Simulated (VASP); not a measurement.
Crystal: MgO.

```
Mg O
1.0
     2.05880    2.05880    0.00000
    -2.05880    2.05880    0.00000
     0.00000    2.05880    2.09207
Mg O
1 1
Direct
  0.00000 0.00000 0.00000
  0.50000 0.50000 0.00000
```

This cell differs from its parent crystal: film at in-plane strain -0.01.

Base run:

- Program: VASP 6.6.1
- Functional: LDA
- Potentials or basis: VASP PAW LDA potentials, release 64 (Mg, O)
- Cutoff: 520 eV
- k mesh: 10 × 10 × 10
- Occupations: gaussian, width 0.01 eV
- Spin: no spin polarisation

Its results: band gap on the k mesh 5.16 eV, direct; pressure 0.9 GPa.

**Question.** The run is repeated on the same cell with these changes: potentials or basis from VASP PAW LDA potentials, release 64 (Mg, O) to VASP PAW LDA potentials, release 64 (Mg_sv, O); cutoff from 520 eV to 600 eV; further incar settings from ALGO = Normal; EDIFF = 1e-07; NBANDS = 11 to ALGO = Normal; EDIFF = 1e-06; NBANDS = 15; valence electrons from 8 to 16. What comes out?

**Answer.** Band gap on the k mesh 5.18 eV, direct; pressure 3.0 GPa.

Caveats: the cutoff is under 1.25 times the usual one of these potentials, so pressure, stress and relaxed cells hold a basis-set (Pulay) error (some runs).


Refining the calculation:

There is a fault in the input of one of the VASP runs behind these results (MgO, LDA, 10×10×10 mesh, Mg_sv). ENCUT = 600 eV leaves little margin over the default cutoff (ENMAX) of the Mg_sv potential. An incomplete basis shows most in the stress, where it acts as a false pressure (Pulay stress), and so also in a relaxed cell. The usual choice for stresses is about 1.3 times the largest ENMAX.

The run was repeated with this line in the INCAR, and nothing else changed:

```
ENCUT = 650
```

|  | first run | second run |
| --- | --- | --- |
| pressure (GPa) | 3.04 | 2.65 |
| gap on the k mesh (eV) | 5.18 | 5.18 |

With the change the pressure falls by 0.39 GPa. As far as this setting goes, the second run's values are the better ones. The other settings and the input cell are as before, and weren't tested.

Both runs used VASP 6.6.1, the later one in a build with local bug fixes that don't change this comparison. The second took 12 s on one core of an Intel Xeon 6975P-C, on a shared host.

The runs were started with `mpirun -np 1 vasp_std > vasp.out`.
